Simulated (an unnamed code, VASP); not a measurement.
# Cross-check of WS2 (Tungstenite) between VASP and the unnamed code, part 2 of 2

Aim: how closely do two programs agree when they are given the same cell, functional and k mesh? The cell is taken from a series of runs on this material, whose earlier steps may have relaxed, scaled, displaced or heated it; both programs get it as it stands.

VASP 6.6.1 and the unnamed code.

So far: The starting structure; VASP: G0W0 gap, HSE06 form with 75 % exact exchange, screening 0.2078 1/A.

### 3. The unnamed code: G0W0 gap, HSE06 form with 75 % exact exchange, screening 0.2078 1/A

Level of this step: the unnamed code beside VASP: G0W0 on Kohn-Sham DFT, plane waves, HSE06 form with 75 % exact exchange, screening 0.2078 1/A (unnamed code).

The unnamed code runs on its default PAW (the set named soft_2) files.

The same cell, functional and mesh now go to the unnamed code, which takes its cutoff from its data sets.

File input.yaml:

```yaml
crystal:
  lattice:
    - [3.18, 0.0, 0.0]
    - [-1.59, 2.753960784, 0.0]
    - [0.0, 0.0, 12.5]
  atoms:
    - { symbol: W, position: [0.3333333333, 0.6666666667, 0.25] }
    - { symbol: W, position: [0.6666666667, 0.3333333333, 0.75] }
    - { symbol: S, position: [0.3333333333, 0.6666666667, 0.625] }
    - { symbol: S, position: [0.6666666667, 0.3333333333, 0.125] }
    - { symbol: S, position: [0.3333333333, 0.6666666667, 0.875] }
    - { symbol: S, position: [0.6666666667, 0.3333333333, 0.375] }
kpoints:
  mp_grid: { grid: [6, 6, 2] }
hamiltonian:
  xc:
    exchange: pbe
    correlation: pbe
    exx: { coeff: 0.75, omega: 0.2078 }
scf:
  occupations: { method: fixed }
gw:
  n_empty_bands: 456
  ecut_chi: 150.0
  qp_bands: [v2, c2]
  qp_kpoints: band_edges
  screening: { model: contour_deformation }
```

On the command line:

```console
$ dft run input.yaml --threads 3 --pin off --max-ram 64512MiB --backend cuda --devices 1 --max-vram 24GiB --events-out ev --progress --plain --runs-dir out
```

Numbers of over 12 decimals in the logs are rounded to 6 here.

Log:

```text
GPUs: using 1 of 1 available (devices: 1).
Engine: dft, x86_64-unknown-linux-gnu
Pseudopotentials: kind: paw
Pseudopotential: W, paw, valence charge 14, recommended cutoff 420 eV (normal), W.paw
Pseudopotential: S, paw, valence charge 6, recommended cutoff 420 eV (normal), S.paw
Functional definition: unnamed
  parameter a_1 = 0.75
  parameter omega_1 = 0.2078/angstrom
  exchange = pbe_x + (-a_1)*pbe_x_sr(omega_1) + a_1*exact_x_sr(omega_1)
  correlation = pbe_c
davidson cushion auto → on  (no smearing: the cushion is to keep the highest requested band from converging to the state above it; pin scf.eigensolver.cushion to override)
device memory: the entry about to start is reckoned to put 1.1 GiB on a device that reports 57.2 GiB free (of which the cap on the GPU budget leaves the run 24.0 GiB)
GPU FFT provider: cuFFT
GPU libraries: cuBLAS 13.8.2, cuFFT 12.4.0, cuSOLVER 12.3.4
Crystal: 6 atoms, lattice volume = 109.470 Å³
Basis set: ecut = 420 eV, 2129 PW (Γ)
Bands: 32, of which v1, the nominal top of the filled ones, is band 26 counted from 1 (25 counted from 0)
Symmetry: 24 space group operations
Space group: P63/mmc (ITA 194), of the structure as read, at distance tolerance 4.8e-5 Å
k-points: 14 of 72
Non-local potential: W, projectors of the file, l = 0: 3, l = 1: 2, l = 2: 2, l = 3: 1
Non-local potential: S, projectors of the file, l = 0: 2, l = 1: 2, l = 2: 2
PAW form: soft (Blöchl's): semilocal exchange-correlation on the pseudo side does not see the compensation charge
PAW frozen core: W, regenerated for the run's functional, and the local potential with it (the file was generated under x = pbe(κ = 0.804, μ = 0.219515), c = pbe(β = 0.066725))
PAW frozen core: S, regenerated for the run's functional, and the local potential with it (the file was generated under x = pbe(κ = 0.804, μ = 0.219515), c = pbe(β = 0.066725))
PAW one-centre angular grid: W, 590 points (default); XC on 64 Gauss nodes
PAW one-centre angular grid: S, 110 points (default); XC on 64 Gauss nodes
Initial density: superposition of atomic densities (neutral atoms: chi_scale 0, normalization atom), corrected by the library's trained network
Initial wavefunctions: pseudopotential atomic-orbital guess
GPU buffer pool allocated for 51840 grid points (all kernels)
GPU transforms: local potential and band sums: pruned to the plane-wave sphere, on 24×24×90
Functional: x = pbe(κ = 0.804, μ = 0.219515), c = pbe(β = 0.066725), warm-up for x = pbe(κ = 0.804, μ = 0.219515) + 0.75 (exact − pbe) at short range (hse, ω = 0.2078 Å⁻¹), c = pbe(β = 0.066725)
SCF iter   1: F=—  HF=-24382.870395 eV  |F-HF|=—  |Δ(HF+E_count)|=         —  Δρ=1.17e-2  dr2=2.14e-1  ethr=1.77e-3  ⟨swp⟩=6.5  Hψ=1975  notcnv=0
preconditioner: auto → none  [insulator: Δε(μ)=1.007 eV  Ē_g=8.536 eV  n_scr=26 (ndim 8)  ℏωp=21.3 eV  f_vac=0.025]
SCF iter   2: F=—  HF=-24382.915697 eV  |F-HF|=—  |Δ(HF+E_count)|=   4.53e-2  Δρ=1.24e-2  dr2=5.72e-1  ethr=4.12e-4  ⟨swp⟩=4.0  Hψ=1415  notcnv=0  recentre
SCF iter   3: F=—  HF=-24382.829694 eV  |F-HF|=—  |Δ(HF+E_count)|=   8.60e-2  Δρ=5.00e-3  dr2=2.80e-2  ethr=4.12e-4  ⟨swp⟩=3.9  Hψ=1200  notcnv=0
iter 4 solved again at ethr=8.00e-7 eV; its pass at ethr=5.38e-5 eV (dr2=4.16e-4 eV) is discarded
SCF iter   4: F=—  HF=-24382.826778 eV  |F-HF|=—  |Δ(HF+E_count)|=   2.92e-3  Δρ=1.11e-3  dr2=4.18e-4  ethr=8.00e-7  ⟨swp⟩=4.0  Hψ=2503  notcnv=0  defer=1
SCF iter   5: F=-24382.827417 eV  HF=-24382.827385 eV  |F-HF|=3.14e-5  |Δ(HF+E_count)|=   6.08e-4  Δρ=2.79e-4  dr2=3.98e-5  ethr=8.00e-7  ⟨swp⟩=3.1  Hψ=1251  notcnv=0  defer=1
SCF 1 stopped early in 5 iterations: F = -24382.827417 eV  dr2 = 3.98e-5
  greatest PAW one-centre occupation: 0.998 electrons in one spin orbital (limit 2), on the W atom at site 1 (counted from 0), in its partial waves of l = 0
device memory: the entry about to start is reckoned to put 1.5 GiB (of the 1.5 GiB reckoned in all, the device holds 0.1 GiB already) on a device that reports 57.1 GiB free (of which the cap on the GPU budget leaves the run 23.9 GiB)
GPU FFT provider: cuFFT
GPU libraries: cuBLAS 13.8.2, cuFFT 12.4.0, cuSOLVER 12.3.4
Initial density: handed on by an earlier stage of this run
Initial wavefunctions: those handed on with the density
GPU buffer pool allocated for 51840 grid points (all kernels)
GPU transforms: local potential and band sums: pruned to the plane-wave sphere, on 24×24×90
Functional: x = pbe(κ = 0.804, μ = 0.219515) + 0.75 (exact − pbe) at short range (hse, ω = 0.2078 Å⁻¹), c = pbe(β = 0.066725)
[...]
Frozen-core exchange: fock
SCF iter   1: F=—  HF=-24395.929068 eV  |F-HF|=—  |Δ(HF+E_count)|=         —  Δρ=2.12e-5  dr2=2.16e-7  ethr=3.56e-8  ⟨swp⟩=3.3  Hψ=1154  notcnv=0
preconditioner: auto → none  [insulator: Δε(μ)=2.646 eV  Ē_g=12.678 eV  n_scr=26 (ndim 8)  ℏωp=21.3 eV  f_vac=0.023]
SCF iter   2: F=-24395.929068 eV  HF=-24395.929068 eV  |F-HF|=4.16e-8  |Δ(HF+E_count)|=   8.58e-8  Δρ=1.18e-5  dr2=5.63e-8  ethr=3.47e-10  ⟨swp⟩=4.1  Hψ=1403  notcnv=0  defer=1
SCF 4 converged in 2 iterations: F = -24395.929068 eV  dr2 = 5.63e-8
hybrid outer 3: dexx = +3.632e-7 eV, tail = 1.39e-7 eV, Δε = 7.79e-4 eV (about 1.91e-4 eV left of the loop's levels)
[...]
Exchange-term sweep: 11 of 14 (spin, k) points
Exchange-term sweep: 12 of 14 (spin, k) points
Exchange-term sweep: 13 of 14 (spin, k) points
Exchange-term sweep: 14 of 14 (spin, k) points
G₀W₀ screening: q 1/14
[... further progress lines ...]
hybrid SCF converged: 3 outer / 17 inner (+5 warm-up), last move |dexx| = 3.63e-7 eV, tail = 1.39e-7 eV
Stability not checked: this state was not tested for a lower state beside it, because the functional holds exact exchange (a hybrid, or Hartree-Fock), whose exchange loop this test does not read (fock_operator; see scf.lower_state_search)
Free energy (F): -24395.929068 eV
Frozen-core exchange: fock
Harris-Foulkes:  -24395.929068 eV  (|F-HF|=4.16e-8)
Internal energy: -24395.929068 eV  (E = F + TS)
E sigma→0 (E₀):  -24395.929068 eV
Fermi energy:    10.163284 eV
--- Per-component energies (eV) ---
  E_band       = -663.140977
  E_kinetic    = 1318.676248
  E_local      = -3592.429148  (includes V_loc(G=0)·N_el)
  E_nonlocal   = 117.896560
  E_hartree    = 1421.436810
  E_xc         = -366.236145
  E_vxc        = -326.254783  (∫ρ·V_xc dr)
  E_exx        = -379.403497  (= α·E_x^exact, valence–valence)
  E_paw        = -19709.930263  (= ΣΔE_a)
  E_vpaw       = -265.090165  (= ΣTr[D̂ρ^β])
  E_aug_tail   = -0.000113  (compensation charges beyond the density's cutoff)
  E_ewald      = -3187.763116
  E_core_change = -18.176403  (= ΣΔE_core)
  E_smearing   = -0.000000  (= −TS)
  E_closure    = -0.000000  (closes the sum)
  Σ components = -24395.929068   (vs F -24395.929068, Δ=0.00e0)
--- Band table (eV; the first three rows and the last of 14) ---
  k-point 0: bands = [... 22 lower, 7.1883, 7.6427, 8.8220, 10.1633, 14.6387, 14.6387, 14.7160]
  k-point 1: bands = [... 22 lower, 7.1576, 7.1576, 9.7328, 9.7328, 14.6826, 14.6826, 14.6826]
  k-point 2: bands = [... 22 lower, 6.8601, 7.7656, 8.6357, 9.1395, 13.6902, 14.1907, 14.4319]
  k-point 13: bands = [... 22 lower, 5.7886, 5.7886, 9.5608, 9.5608, 12.8095, 12.8095, 15.2131]
  guard bands above this table: 3 of the run's 32 bands. The solve was not asked for them (output.publish_guard_bands: true or output.eigenvalues: true publishes all)
--- G₀W₀: contour deformation, 7 samples at zero and on the imaginary axis and 2 off it, 72 q-points, 456 empty bands' worth ---
  eigenvalues of the whole cell's RPA ε∞ on this k-mesh (on a slab, of 1 + 4πα/V) = 3.6801, 7.9470, 7.9470; static W/v taken at q = 0 is 0.132637
  bands read: the sum over 482 bands ends inside a degenerate multiplet in 1 slot, whose members it reads at an even weight; the widest, k=1: bands 481 to 484 (counted from 1) at 2/4 each
  gw.qp_kpoints: band_edges: 10 of 14 stored k-points solved, in 1 pass; an edge of the gap read off the rows below is read off those points alone
    valence top: of the k-points left out ik 6 came nearest to being solved in a further pass, in band 26 (counted from 1, as in the quasiparticle table): it holds the edge there only if its correction is more favourable than any solved in that band by at least 1.862 eV; those differ by 0.369 eV
    conduction bottom: of the k-points left out ik 4 came nearest to being solved in a further pass, in band 27 (counted from 1, as in the quasiparticle table): it holds the edge there only if its correction is more favourable than any solved in that band by at least 0.598 eV; those differ by 0.369 eV
    ik  band        ε_KS         Σx   Σc(E_QP)       V_xc       Z   E_QP_lin       E_QP  E_QP is
     0    25      8.8220   -18.3019     0.7931   -18.0718  0.8140     9.3828     9.3849  root
     0    26     10.1633   -19.4987     0.4991   -19.4341  0.8173    10.5968    10.5978  root
     0    27     14.6387   -13.4589    -3.8623   -16.8451  0.8089    14.1646    14.1626  root
     0    28     14.6387   -13.4589    -3.8623   -16.8451  0.8089    14.1646    14.1626  root
     1    25      9.7328   -19.1671     0.6535   -19.0128  0.8172    10.2306    10.2320  root
     1    26      9.7328   -19.1671     0.6535   -19.0128  0.8172    10.2306    10.2320  root
     1    27     14.6826   -13.2924    -4.0128   -16.7923  0.8143    14.1720    14.1698  root
     1    28     14.6826   -13.2924    -4.0128   -16.7923  0.8143    14.1720    14.1698  root
     2    25      8.6357   -18.8045     0.8758   -18.5703  0.8121     9.2744     9.2773  root
     2    26      9.1395   -19.1517     0.7544   -18.9687  0.8149     9.7088     9.7108  root
     2    27     13.6902   -12.5923    -3.7705   -15.9454  0.8193    13.2742    13.2729  root
     2    28     14.1907   -13.5686    -3.8478   -16.9814  0.8123    13.7573    13.7557  root
     3    25      9.0037   -19.1349     0.8246   -18.9165  0.8143     9.6074     9.6098  root
     3    26      9.0037   -19.1349     0.8246   -18.9165  0.8143     9.6074     9.6098  root
     3    27     14.0204   -12.9784    -3.8458   -16.3835  0.8162    13.5813    13.5797  root
     3    28     14.0204   -12.9784    -3.8458   -16.3835  0.8162    13.5813    13.5797  root
     8    25      8.1894   -19.1982     0.9615   -18.9338  0.8099     8.8829     8.8865  root
     8    26      8.2150   -19.2393     0.9508   -18.9949  0.8092     8.9176     8.9213  root
     8    27     12.9870   -12.3366    -3.6271   -15.6363  0.8246    12.6603    12.6596  root
     8    28     13.9568   -13.5481    -3.9441   -17.0547  0.8142    13.5208    13.5193  root
     9    25      8.2087   -19.2276     0.9552   -18.9728  0.8096     8.9054     8.9091  root
     9    26      8.2087   -19.2276     0.9552   -18.9728  0.8096     8.9054     8.9091  root
     9    27     13.4422   -12.8357    -3.7584   -16.2208  0.8209    13.0699    13.0689  root
     9    28     13.4422   -12.8357    -3.7584   -16.2208  0.8209    13.0699    13.0689  root
[...]
12    25      9.4679   -18.2880     0.3171   -18.3187  0.8201     9.8150     9.8156  root
    12    26      9.6651   -18.6745     0.2699   -18.7421  0.8198    10.0020    10.0025  root
    12    27     12.8094   -15.3471    -3.5385   -18.7416  0.8166    12.6655    12.6654  root
    12    28     12.8094   -15.3471    -3.5385   -18.7416  0.8166    12.6655    12.6654  root
    13    25      9.5608   -18.4574     0.2928   -18.5063  0.8200     9.9019     9.9025  root
    13    26      9.5608   -18.4574     0.2928   -18.5063  0.8200     9.9019     9.9025  root
    13    27     12.8095   -15.3505    -3.5385   -18.7451  0.8166    12.6657    12.6656  root
    13    28     12.8095   -15.3505    -3.5385   -18.7451  0.8166    12.6657    12.6656  root
```

Wall time 51 s (1 × NVIDIA H100 80GB HBM3 (shared by up to 3 runs) with 3 threads of AMD EPYC 7R13 (Zen 3), shared host); peak memory 2.3 GiB.

### 4. Differences

Known differences besides the potentials themselves: exact exchange at q = 0 is treated differently, which shows on coarse meshes; VASP keeps PBE cores, the unnamed code makes them for the functional; fixed occupations in the unnamed code, narrow Gaussian smearing in VASP; the cutoff is 420 eV in the unnamed code and 340 eV in VASP; the unnamed code integrates over frequency by contour deformation, VASP on a grid of NOMEGA points; the unnamed code's G0W0 levels solve the quasiparticle equation, VASP's are linearised. Total energies have different zeros and are not compared.

Both answers:

```csv
quantity,unnamed code,VASP,difference
G0W0 gap on the mesh (eV),2.06,1.75,+0.32
Kohn-Sham gap under it (eV),2.65,1.60,+1.05
```

VASP's log warns that its frequency grid doesn't suit quasiparticle energies on this mesh.

### 5. Summary of results

```
difference in G0W0 gap on the mesh (G0W0 gap, HSE06 form with 75 % exact exchange, screening 0.2078 1/A) : 0.32 eV
```

**Reading.** The difference in G0W0 gap on the mesh is 0.32 eV (G0W0 gap, HSE06 form with 75 % exact exchange, screening 0.2078 1/A). What causes the difference of the G0W0 gap, HSE06 form with 75 % exact exchange, screening 0.2078 1/A pair stays open here. Such differences can come from data sets, numerical settings and the points named under the comparisons, not from the functional's error against experiment.

### Correction: the share of exact exchange, and the frequency grid

This part doesn't show the input or log of the run discussed here.

The two programs did not start from the same functional. The comparison was meant to have 75 % exact exchange, as the headings say and as the unnamed code was given, but the INCAR of VASP's G0W0 run has AEXX = 0.25. That is a valid input, so VASP had no reason to object, and the first comparison says nothing about the programs. The ground state, the empty bands and the GW step all have to be run again with the right share.

The frequency grid needs mending too. The log has this warning:

```text
 -----------------------------------------------------------------------------
|                                                                             |
|           W    W    AA    RRRRR   N    N  II  N    N   GGGG   !!!           |
|           W    W   A  A   R    R  NN   N  II  NN   N  G    G  !!!           |
|           W    W  A    A  R    R  N N  N  II  N N  N  G       !!!           |
|           W WW W  AAAAAA  RRRRR   N  N N  II  N  N N  G  GGG   !            |
|           WW  WW  A    A  R   R   N   NN  II  N   NN  G    G                |
|           W    W  A    A  R    R  N    N  II  N    N   GGGG   !!!           |
|                                                                             |
|     Automatic setting of frequency mesh for GW failed. Frequency mesh       |
|     properly not suitable for determining QP energies. Consider             |
|     increasing number of kpoints.                                           |
|                                                                             |
 -----------------------------------------------------------------------------
```

The input set NOMEGA = 64 and nothing else about the grid, which reaches 246 eV with a spacing of 0.76 eV near 10 eV. Its first step, 0.86 eV, is too large beside a starting gap of 1.60 eV. The warning suggests more k points, but the grid itself can be refined on the same mesh. Unless CSHIFT is set, fewer frequencies also mean a wider broadening of the response, and a wide broadening shifts the quasiparticle levels.

The cure is more frequencies, with the end of the grid's dense part (OMEGAMAX) set by hand. CSHIFT is fixed as well, or the broadening would change with every grid. After a fresh ground state and empty bands, the GW step runs with these changes:

```diff
-AEXX = 0.25
+AEXX = 0.75
-HFSCREEN = 0.2
+HFSCREEN = 0.2078
-NOMEGA = 64
+NOMEGA = 384
+MAXMEM = 1400
+OMEGAMAX = 30
+CSHIFT = 0.2
```

MAXMEM only caps each rank's memory. Started by `mpirun -np 8 vasp_std`, it gives these band edges in OUTCAR:

```text
 k-point   1 :       0.0000    0.0000    0.0000
  band No.  KS-energies  QP-energies   sigma(KS)   V_xc(KS)     V^pw_x(r,r')   Z            occupation Imag(sigma)
    ...
     26       6.2864       6.7708     -15.4743     -16.0650     -16.1320       0.8199       2.0000       0.0066
    ...
 k-point   5 :       0.1667    0.1667    0.0000
  band No.  KS-energies  QP-energies   sigma(KS)   V_xc(KS)     V^pw_x(r,r')   Z            occupation Imag(sigma)
    ...
     27       9.1358       8.8337     -13.1546     -12.7898      -9.4881       0.8281       0.0000      -0.0332
```

One finer run alone wouldn't show convergence, so it is part of a series:

| run | NOMEGA | OMEGAMAX (eV) | CSHIFT (eV) | spacing near 10 eV (eV) | grid warning | gap (eV) |
| --- | --- | --- | --- | --- | --- | --- |
| first run | 64 | default | default | 0.76 | yes | 1.745 |
| with AEXX mended | 64 | default | default | 1.07 | no | 2.136 |
| test | 192 | 30 | 0.4 | 0.30 | no | 2.072 |
| test | 192 | 30 | 0.2 | 0.30 | no | 2.064 |
| rerun | 384 | 30 | 0.2 | 0.15 | no | 2.063 |

Doubling the grid from 192 to 384 points moves the gap by 1 meV, and the warning is gone. Halving the broadening from 0.4 to 0.2 eV moves it by 8 meV. So the frequency integration is now good to about 0.02 eV. The first run was on 8 MPI ranks of Intel Xeon 6975P-C (Granite Rapids), shared host. The new runs used another build of VASP 6.6.1, on 8 MPI ranks of AMD EPYC (Zen 4) in a virtual machine, shared host.

The quasiparticle gap on this mesh is 2.06 eV, not 1.75 eV: the first set-up put it 0.32 eV (15 %) too low. The reruns keep the bands, response cutoff and k mesh of the first, so they say nothing about convergence in those.

Beside the unnamed code, whose run is unchanged:

| quantity (eV) | unnamed code | VASP, first | VASP, rerun | difference, first | difference, rerun |
| --- | --- | --- | --- | --- | --- |
| G0W0 gap | 2.06 | 1.75 | 2.06 | +0.32 | 0.00 |
| starting gap | 2.65 | 1.60 | 2.65 | +1.05 | 0.00 |

The two programs' G0W0 gaps were 0.32 eV apart, and now agree to 0.01 eV. Most of the first difference came from VASP's set-up.

[Lines on the potential files, build, host, timing and source positions are cut from VASP's logs without a mark.]

[Logs are printed without paths, hosts, clocks, repeated set-up lines and the standing remarks that a program may print on its own settings, such as how far it seeks lower states.]

[Hosts, paths, dates, database ids (printed as entryN), source tags and the programs' standing remarks are cut or masked in the printed files.]

[VASP runs that did not converge can be left out without a line of their own.]
